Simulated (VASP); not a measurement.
# GW on LiF (Griceite): a test of the settings, part 2 of 2

How far does the GW correction to the gap of LiF (Griceite) depend on the settings? The starting structure is a measured crystal structure from the Crystallography Open Database. Cell and atoms stay as given.

VASP 6.6.1.

Results so far: G0W0 (response cutoff 100 eV, 5×5×5 mesh) 13.28 eV; G0W0 (response cutoff 160 eV, 5×5×5 mesh) 13.37 eV.

**4. G0W0 (response cutoff 240 eV, 5×5×5 mesh)**

Level of this step: G0W0 on LDA; plane waves and PAW (F_GW, Li_GW) (VASP).

It reads the orbitals and their derivatives (WAVECAR and WAVEDER) of a run with the empty bands, which follows a ground-state run; neither is shown.

INCAR

```
SYSTEM = LiF
PREC = Accurate
ENCUT = 520
ISMEAR = 0
SIGMA = 0.01
LREAL = .FALSE.
GGA = CA
NBANDS = 140
ALGO = EVGW0
NELMGW = 1
ENCUTGW = 240
NOMEGA = 40
PRECFOCK = Fast
NBANDSGW = 12
LWAVE = .FALSE.
LCHARG = .FALSE.
```

POSCAR

```
LiF
1.0
    0.0000000000      2.0140000000      2.0140000000
    2.0140000000      0.0000000000      2.0140000000
    2.0140000000      2.0140000000      0.0000000000
F Li
1 1
Direct
    0.5000000000      0.5000000000      0.5000000000
    0.0000000000      0.0000000000      0.0000000000
```

KPOINTS

```
Automatic mesh
0
Gamma
5 5 5
0 0 0
```

PAW data sets: F_GW and Li_GW (LDA family, release 64).

Launch:

```console
$ mpirun -np 4 vasp_std
```

What it wrote:

```text
[banner, memory and clock lines left out]
running    4 mpi-ranks, on    1 nodes
[...]
|                                                                             |
|           W    W    AA    RRRRR   N    N  II  N    N   GGGG   !!!           |
|           W    W   A  A   R    R  NN   N  II  NN   N  G    G  !!!           |
|           W    W  A    A  R    R  N N  N  II  N N  N  G       !!!           |
|           W WW W  AAAAAA  RRRRR   N  N N  II  N  N N  G  GGG   !            |
|           WW  WW  A    A  R   R   N   NN  II  N   NN  G    G                |
|           W    W  A    A  R    R  N    N  II  N    N   GGGG   !!!           |
|                                                                             |
|     The default for ENCUTGWSOFT is different in this version of VASP.       |
|     please manually set ENCUTGWSOFT =240 in the INCAR file.                 |
|                                                                             |

 LDA part: xc-table for (Slater(with rela. corr.)+CA(PZ))
[...]
total number of BLAS operations        274.83 Gflops
NQ=   6   -0.4000    0.2000    0.0000,
|.........|.........|.........|.........|.........|.........|.........|.........
 performed       2253000 updates of chi_q(r,r)
 total number of BLAS operations        350.02 Gflops
NQ=   7   -0.2000    0.2000    0.0000,
|.........|.........|.........|.........|.........|.........|.........|.........
 performed       2674000 updates of chi_q(r,r)
 total number of BLAS operations        415.19 Gflops
NQ=   8    0.4000    0.4000    0.0000,
|.........|.........|.........|.........|.........|.........|.........|.........
 performed       2994000 updates of chi_q(r,r)
 total number of BLAS operations        457.89 Gflops
NQ=   9   -0.4000    0.4000    0.0000,
|.........|.........|.........|.........|.........|.........|.........|.........
 performed       3415000 updates of chi_q(r,r)
 total number of BLAS operations        518.45 Gflops
NQ=  10   -0.4000    0.4000    0.2000,
|.........|.........|.........|.........|.........|.........|.........|.........
 performed       3937000 updates of chi_q(r,r)
 total number of BLAS operations        598.04 Gflops
 resolving degeneracies of screened two electron integrals

 calculate QP shifts <psi_nk| G(iteration)W_0 |psi_nk>: iteration 1
 entering main loop
[key lines of the parts left out:]
E-fermi :   2.7106
```

Run time: 30 s. Hardware: 4 MPI ranks of AMD EPYC 9R45, shared host; peak memory 0.65 GiB.

OUTCAR, selected parts (step 4):

```text
 QP shifts <psi_nk| G(iteration)W_0 |psi_nk>: iteration 1
 for sc-GW calculations column KS-energies equals QP-energies in previous step
 and V_xc(KS)=  KS-energies - (<T + V_ion + V_H > + <T+V_H+V_ion>^1  + <V_x>^1)
 k-point   1 :       0.0000    0.0000    0.0000
  band No.  KS-energies  QP-energies   sigma(KS)   V_xc(KS)     V^pw_x(r,r')   Z            occupation Imag(sigma)
      1     -21.3159     -25.9009     -27.6697     -21.7849     -36.1935       0.7791       2.0000       1.1095
      2      -1.7000      -4.3151     -26.1343     -22.8843     -30.5527       0.8046       2.0000       0.0817
      3      -1.7000      -4.3151     -26.1343     -22.8843     -30.5527       0.8046       2.0000       0.0817
      4      -1.7000      -4.3151     -26.1343     -22.8843     -30.5527       0.8046       2.0000       0.0817
      5       7.1212       9.1954      -8.6304     -11.0047      -5.5406       0.8736       0.0000      -0.0943
      6      21.8151      24.7336      -5.6173      -9.0320      -1.6036       0.8547       0.0000      -0.1684
      7      21.8151      24.7336      -5.6173      -9.0320      -1.6036       0.8547       0.0000      -0.1684
      8      21.8151      24.7336      -5.6173      -9.0320      -1.6036       0.8547       0.0000      -0.1684
    ...

[... 1 part as in an earlier step ...]

[... 2 further parts left out ...]
[key lines of the parts left out:]
E-fermi :   2.7106
```

G0W0 (response cutoff 240 eV, 5×5×5 mesh): the quasiparticle gap on this mesh is 13.511 eV, +4.689 eV from the LDA gap on the same points, with 140 bands.

**5. GW0 with iterated eigenvalues (response cutoff 160 eV, 5×5×5 mesh)**

It reads the orbitals and their derivatives (WAVECAR and WAVEDER) of a run with the empty bands, which follows a ground-state run; neither is shown.

INCAR, as its differences from that of step 4:

```diff
@@ -7,6 +7,6 @@
 GGA = CA
-NBANDS = 140
+NBANDS = 76
 ALGO = EVGW0
-NELMGW = 1
-ENCUTGW = 240
+NELMGW = 4
+ENCUTGW = 160
 NOMEGA = 40
```

POSCAR is that of step 4.

KPOINTS is that of step 4.

Launch:

```console
$ mpirun -np 4 vasp_std
```

What it wrote:

```text
[banner, memory and clock lines left out]
running    4 mpi-ranks, on    1 nodes
[...]
[... a notice as in an earlier step ...]

 LDA part: xc-table for (Slater(with rela. corr.)+CA(PZ))
 , standard interpolation
 found WAVECAR, reading the header
 POSCAR, INCAR and KPOINTS ok, starting setup
[...]
reading WAVECAR
 the WAVECAR file was read successfully
 initial charge from wavefunction
 available memory per node:     61.60 GB, setting MAXMEM to     63082

 The Fermi energy was updated, please check that it is located mid-gap
 values below the HOMO (VB) or above the LUMO (CB) will cause erroneous energies
 E-fermi :   2.7106

 calculate exact exchange contribution
 the WAVEDER file was read successfully
energies w=
    0.000    0.000    1.029    0.000    2.052    0.000    3.064    0.000
    4.060    0.000    5.036    0.000    5.991    0.000    6.925    0.000
    7.839    0.000    8.734    0.000    9.613    0.000   10.479    0.000
[...]
total number of BLAS operations         39.28 Gflops
NQ=   6   -0.4000    0.2000    0.0000,
|.........|.........|.........|.........|.........|.........|.........|.........
 performed       1212000 updates of chi_q(r,r)
 total number of BLAS operations         53.17 Gflops
NQ=   7   -0.2000    0.2000    0.0000,
|.........|.........|.........|.........|.........|.........|.........|.........
 performed       1439000 updates of chi_q(r,r)
 total number of BLAS operations         63.38 Gflops
NQ=   8    0.4000    0.4000    0.0000,
|.........|.........|.........|.........|.........|.........|.........|.........
 performed       1611000 updates of chi_q(r,r)
 total number of BLAS operations         71.35 Gflops
NQ=   9   -0.4000    0.4000    0.0000,
|.........|.........|.........|.........|.........|.........|.........|.........
 performed       1838000 updates of chi_q(r,r)
 total number of BLAS operations         81.56 Gflops
NQ=  10   -0.4000    0.4000    0.2000,
|.........|.........|.........|.........|.........|.........|.........|.........
 performed       2119000 updates of chi_q(r,r)
 total number of BLAS operations         93.91 Gflops
 resolving degeneracies of screened two electron integrals

 calculate QP shifts <psi_nk| G(iteration)W_0 |psi_nk>: iteration 4
 entering main loop
```

The job ended after 56 s (4 MPI ranks; peak memory 0.5 GiB; 3.7 min of CPU time).

From OUTCAR (step 5):

```text
 QP shifts <psi_nk| G(iteration)W_0 |psi_nk>: iteration 2
 k-point   1 :       0.0000    0.0000    0.0000
  band No. old QP-enery  QP-energies   sigma(KS)   T+V_ion+V_H  V^pw_x(r,r')   Z            occupation Imag(sigma)
      1     -25.7758     -26.8525     -27.5133       0.4690     -36.1935       0.8488       2.0000       1.4871
      2      -4.1717      -4.5888     -25.8742      21.1843     -30.5527       0.8048       2.0000       0.1400
      3      -4.1717      -4.5888     -25.8742      21.1843     -30.5527       0.8048       2.0000       0.1400
      4      -4.1717      -4.5888     -25.8742      21.1843     -30.5527       0.8048       2.0000       0.1400
      5       9.1950       9.4130      -8.6837      18.1259      -5.5406       0.8819       0.0000      -0.0717
      6      24.7324      25.1098      -5.6707      30.8470      -1.6036       0.8502       0.0000      -0.1891
      7      24.7324      25.1098      -5.6707      30.8470      -1.6036       0.8502       0.0000      -0.1891
      8      24.7324      25.1098      -5.6707      30.8470      -1.6036       0.8502       0.0000      -0.1891
    ...

 QP shifts <psi_nk| G(iteration)W_0 |psi_nk>: iteration 3
 k-point   1 :       0.0000    0.0000    0.0000
  band No. old QP-enery  QP-energies   sigma(KS)   T+V_ion+V_H  V^pw_x(r,r')   Z            occupation Imag(sigma)
      1     -26.8525     -27.0517     -27.5551       0.4690     -36.1935       0.8529       2.0000       1.5617
      2      -4.5888      -4.6662     -25.8684      21.1843     -30.5527       0.8115       2.0000       0.1423
      3      -4.5888      -4.6662     -25.8684      21.1843     -30.5527       0.8115       2.0000       0.1423
      4      -4.5888      -4.6662     -25.8684      21.1843     -30.5527       0.8115       2.0000       0.1423
      5       9.4130       9.4348      -8.6882      18.1259      -5.5406       0.8842       0.0000      -0.0793
      6      25.1098      25.1539      -5.6852      30.8470      -1.6036       0.8485       0.0000      -0.1896
      7      25.1098      25.1539      -5.6852      30.8470      -1.6036       0.8485       0.0000      -0.1896
      8      25.1098      25.1539      -5.6852      30.8470      -1.6036       0.8485       0.0000      -0.1896
    ...

 QP shifts <psi_nk| G(iteration)W_0 |psi_nk>: iteration 4
 k-point   1 :       0.0000    0.0000    0.0000
  band No. old QP-enery  QP-energies   sigma(KS)   T+V_ion+V_H  V^pw_x(r,r')   Z            occupation Imag(sigma)
      1     -27.0517     -27.0901     -27.5660       0.4690     -36.1935       0.8486       2.0000       1.5741
      2      -4.6662      -4.6808     -25.8685      21.1843     -30.5527       0.8135       2.0000       0.1421
      3      -4.6662      -4.6808     -25.8685      21.1843     -30.5527       0.8135       2.0000       0.1421
      4      -4.6662      -4.6808     -25.8685      21.1843     -30.5527       0.8135       2.0000       0.1421
      5       9.4348       9.4370      -8.6886      18.1259      -5.5406       0.8848       0.0000      -0.0825
      6      25.1539      25.1589      -5.6872      30.8470      -1.6036       0.8486       0.0000      -0.1898
      7      25.1539      25.1589      -5.6872      30.8470      -1.6036       0.8486       0.0000      -0.1898
      8      25.1539      25.1589      -5.6872      30.8470      -1.6036       0.8486       0.0000      -0.1898
    ...

[... 3 parts as in an earlier step ...]

[... 1 further part left out ...]
[key lines of the parts left out:]
E-fermi :   2.7106
```

GW0 with iterated eigenvalues (response cutoff 160 eV, 5×5×5 mesh): the quasiparticle gap on this mesh is 14.118 eV, +5.297 eV from the LDA gap on the same points, with 76 bands.

**6. G0W0 (response cutoff 100 eV, 6×6×6 mesh)**

It reads the orbitals and their derivatives (WAVECAR and WAVEDER) of a run with the empty bands, which follows a ground-state run; neither is shown.

INCAR, as its differences from that of step 5:

```diff
@@ -7,6 +7,6 @@
 GGA = CA
-NBANDS = 76
+NBANDS = 40
 ALGO = EVGW0
-NELMGW = 4
-ENCUTGW = 160
+NELMGW = 1
+ENCUTGW = 100
 NOMEGA = 40
```

POSCAR is that of step 5.

KPOINTS

```
Automatic mesh
0
Gamma
6 6 6
0 0 0
```

Launch:

```console
$ mpirun -np 4 vasp_std
```

What it wrote:

```text
[banner, memory and clock lines left out]
running    4 mpi-ranks, on    1 nodes
[...]
[... a notice as in an earlier step ...]

 LDA part: xc-table for (Slater(with rela. corr.)+CA(PZ))
 , standard interpolation
 found WAVECAR, reading the header
 POSCAR, INCAR and KPOINTS ok, starting setup
[...]
reading WAVECAR
 the WAVECAR file was read successfully
 initial charge from wavefunction
 available memory per node:     61.18 GB, setting MAXMEM to     62652

 The Fermi energy was updated, please check that it is located mid-gap
 values below the HOMO (VB) or above the LUMO (CB) will cause erroneous energies
 E-fermi :   2.7103

 calculate exact exchange contribution
 the WAVEDER file was read successfully
energies w=
    0.000    0.000    1.002    0.000    1.999    0.000    2.984    0.000
    3.953    0.000    4.904    0.000    5.834    0.000    6.744    0.000
    7.633    0.000    8.505    0.000    9.361    0.000   10.205    0.000
[...]
total number of BLAS operations         23.00 Gflops
NQ=  12   -0.3333    0.3333    0.0000,
|.........|.........|.........|.........|.........|.........|.........|.........
 performed       2186000 updates of chi_q(r,r)
 total number of BLAS operations         24.82 Gflops
NQ=  13    0.5000    0.5000    0.0000,
|.........|.........|.........|.........|.........|.........|.........|.........
 performed       2292000 updates of chi_q(r,r)
 total number of BLAS operations         26.18 Gflops
NQ=  14    0.5000    0.3333    0.1667,
|.........|.........|.........|.........|.........|.........|.........|.........
 performed       2540000 updates of chi_q(r,r)
 total number of BLAS operations         28.48 Gflops
NQ=  15   -0.3333    0.3333    0.1667,
|.........|.........|.........|.........|.........|.........|.........|.........
 performed       2763000 updates of chi_q(r,r)
 total number of BLAS operations         30.80 Gflops
NQ=  16   -0.3333    0.5000    0.1667,
|.........|.........|.........|.........|.........|.........|.........|.........
 performed       2959000 updates of chi_q(r,r)
 total number of BLAS operations         33.07 Gflops
 resolving degeneracies of screened two electron integrals

 calculate QP shifts <psi_nk| G(iteration)W_0 |psi_nk>: iteration 1
 entering main loop
```

Elapsed: 23 s, on 4 MPI ranks; peak memory 0.51 GiB.

OUTCAR, selected parts (step 6):

```text
 QP shifts <psi_nk| G(iteration)W_0 |psi_nk>: iteration 1
 for sc-GW calculations column KS-energies equals QP-energies in previous step
 and V_xc(KS)=  KS-energies - (<T + V_ion + V_H > + <T+V_H+V_ion>^1  + <V_x>^1)
 k-point   1 :       0.0000    0.0000    0.0000
  band No.  KS-energies  QP-energies   sigma(KS)   V_xc(KS)     V^pw_x(r,r')   Z            occupation Imag(sigma)
      1     -21.3163     -25.9921     -27.7188     -21.7849     -36.1929       0.7880       2.0000       1.1078
      2      -1.7004      -4.0941     -25.8263     -22.8842     -30.5420       0.8136       2.0000       0.1179
      3      -1.7004      -4.0941     -25.8263     -22.8842     -30.5420       0.8136       2.0000       0.1179
      4      -1.7004      -4.0941     -25.8263     -22.8842     -30.5420       0.8136       2.0000       0.1179
      5       7.1211       9.1817      -8.6644     -11.0047      -5.5562       0.8804       0.0000      -0.0824
      6      21.8151      24.8077      -5.5304      -9.0320      -1.6038       0.8547       0.0000      -0.1768
      7      21.8151      24.8077      -5.5304      -9.0320      -1.6038       0.8547       0.0000      -0.1768
      8      21.8151      24.8077      -5.5304      -9.0320      -1.6038       0.8547       0.0000      -0.1768
    ...

[... 1 part as in an earlier step ...]

[... 2 further parts left out ...]
[key lines of the parts left out:]
E-fermi :   2.7103
```

G0W0 (response cutoff 100 eV, 6×6×6 mesh): the quasiparticle gap on this mesh is 13.276 eV, +4.454 eV from the LDA gap on the same points, with 40 bands.

**7. The runs compared**

```tsv
run	LDA gap on the mesh (eV)	GW gap (eV)	correction (eV)	bands
G0W0 (response cutoff 100 eV, 5×5×5 mesh)	8.821	13.276	4.455	40
G0W0 (response cutoff 160 eV, 5×5×5 mesh)	8.821	13.367	4.546	76
G0W0 (response cutoff 240 eV, 5×5×5 mesh)	8.821	13.511	4.689	140
GW0 with iterated eigenvalues (response cutoff 160 eV, 5×5×5 mesh)	8.821	14.118	5.297	76
G0W0 (response cutoff 100 eV, 6×6×6 mesh)	8.822	13.276	4.454	40
```

**8. Results**

```
gap, G0W0 (response cutoff 100 eV, 5×5×5 mesh)                          : 13.276 eV
gap, G0W0 (response cutoff 160 eV, 5×5×5 mesh)                          : 13.367 eV
gap, G0W0 (response cutoff 240 eV, 5×5×5 mesh)                          : 13.511 eV
gap, GW0 with iterated eigenvalues (response cutoff 160 eV, 5×5×5 mesh) : 14.118 eV
gap, G0W0 (response cutoff 100 eV, 6×6×6 mesh)                          : 13.276 eV
```

In words: The correction to the LDA gap of LiF (Griceite) is +4.455 eV at a response cutoff of 100 eV, +4.546 eV at a response cutoff of 160 eV, +4.689 eV at a response cutoff of 240 eV. The number of bands rises with the cutoff. On a 6×6×6 mesh in place of 5×5×5 the correction is +4.454 eV against +4.455 eV. Iterating the eigenvalues in G raises the gap by +0.751 eV. From a response cutoff of 160 to 240 eV the correction still moves by +0.144 eV, so cutoff and bands aren't shown to be converged. The LDA gap along the bands, from another run on this structure, is 8.832 eV. On the 5×5×5 mesh it is 8.821 eV, so this mesh comes close to the edges. On the 6×6×6 mesh it is 8.822 eV, so this mesh comes close to the edges. Further runs on this material are not shown.

**Correction: the frequency grid was too coarse**

One setting of the run of step 4 needs a second look, although the log doesn't warn of it: the frequency grid. The input set NOMEGA = 40 and nothing else about the grid, which reaches 286 eV with a spacing of 0.88 eV near 10 eV. Unless CSHIFT is set, fewer frequencies also mean a wider broadening of the response, and a wide broadening shifts the quasiparticle levels.

The rerun takes more frequencies, sets the end of the grid's dense part (OMEGAMAX), and fixes CSHIFT so that grid and broadening can be tested one at a time. After a fresh ground state and empty bands, the GW step runs with these changes:

```diff
-NOMEGA = 40
+NOMEGA = 384
+MAXMEM = 1400
+OMEGAMAX = 30
+CSHIFT = 0.2
```

MAXMEM only caps each rank's memory. Started by `mpirun -np 7 vasp_std`, it gives these band edges in OUTCAR:

```text
 k-point   1 :       0.0000    0.0000    0.0000
  band No.  KS-energies  QP-energies   sigma(KS)   V_xc(KS)     V^pw_x(r,r')   Z            occupation Imag(sigma)
    ...
      4      -1.7000      -4.3490     -26.1218     -22.8843     -30.5527       0.8182       2.0000       0.0013
      5       7.1212       9.1952      -8.6425     -11.0047      -5.5406       0.8780       0.0000      -0.0295
```

The series that tests it:

| run | NOMEGA | OMEGAMAX (eV) | CSHIFT (eV) | spacing near 10 eV (eV) | gap (eV) | wall time |
| --- | --- | --- | --- | --- | --- | --- |
| first run | 40 | default | default | 0.88 | 13.511 | 30 s |
| the same again | 40 | default | default | 0.88 | 13.511 | 30 s |
| test | 192 | 30 | 0.4 | 0.30 | 13.516 | 38 s |
| test | 192 | 30 | 0.2 | 0.30 | 13.537 | 39 s |
| rerun | 384 | 30 | 0.2 | 0.15 | 13.544 | 52 s |

Doubling the grid from 192 to 384 points moves the gap by 7 meV. Halving the broadening from 0.4 to 0.2 eV moves it by 21 meV. That leaves about 0.03 eV of doubt from the frequency integration. The first run was on 4 MPI ranks of AMD EPYC 9R45 (Zen 5), shared host. The new runs used another build of VASP 6.6.1, on 7 MPI ranks of AMD EPYC (Zen 4) in a virtual machine, shared host.

Each of these GW runs was repeated in this way:

| run | first gap (eV) | rerun (eV) | change (eV) | NOMEGA | last doubling (eV) | wall time, on various hosts |
| --- | --- | --- | --- | --- | --- | --- |
| G0W0 on LDA, 40 bands, ENCUTGW 100 eV, 5×5×5 mesh | 13.276 | 13.280 | +0.004 | 40 → 384 | -0.012 | 9.2 s (4 ranks) → 13 s (4 ranks) |
| G0W0 on LDA, 76 bands, ENCUTGW 160 eV, 5×5×5 mesh | 13.367 | 13.380 | +0.013 | 40 → 384 | -0.013 | 16 s (4 ranks) → 21 s (4 ranks) |
| evGW0 on LDA, 76 bands, ENCUTGW 160 eV, 5×5×5 mesh (step 5) | 14.118 | 14.110 | -0.007 | 40 → 384 | +0.002 | 56 s (4 ranks) → 56 s (8 ranks) |
| G0W0 on LDA, 140 bands, ENCUTGW 240 eV, 5×5×5 mesh (step 4) | 13.511 | 13.544 | +0.034 | 40 → 384 | +0.007 | 30 s (4 ranks) → 52 s (7 ranks) |
| G0W0 on LDA, 40 bands, ENCUTGW 100 eV, 6×6×6 mesh (step 6) | 13.276 | 13.264 | -0.011 | 40 → 384 | -0.003 | 23 s (4 ranks) → 29 s (4 ranks) |

The gaps move by -0.01 to +0.03 eV, and the reruns' values replace the first ones. The error isn't the same in every run: differences between these gaps change by up to 0.04 eV, so comparisons between the runs should be read from the reruns too. Any other number above that rests on the quasiparticle levels is still that of the coarse grid. The reruns keep the bands, response cutoff and k mesh of the first, so they say nothing about convergence in those.

[Lines on the potential files, build, host, timing and source positions are cut from VASP's logs without a mark.]

[Logs are printed without paths, hosts, clocks, repeated set-up lines and the standing remarks that a program may print on its own settings, such as how far it seeks lower states.]

[Hosts, paths, dates, database ids (printed as entryN), source tags and the programs' standing remarks are cut or masked in the printed files.]
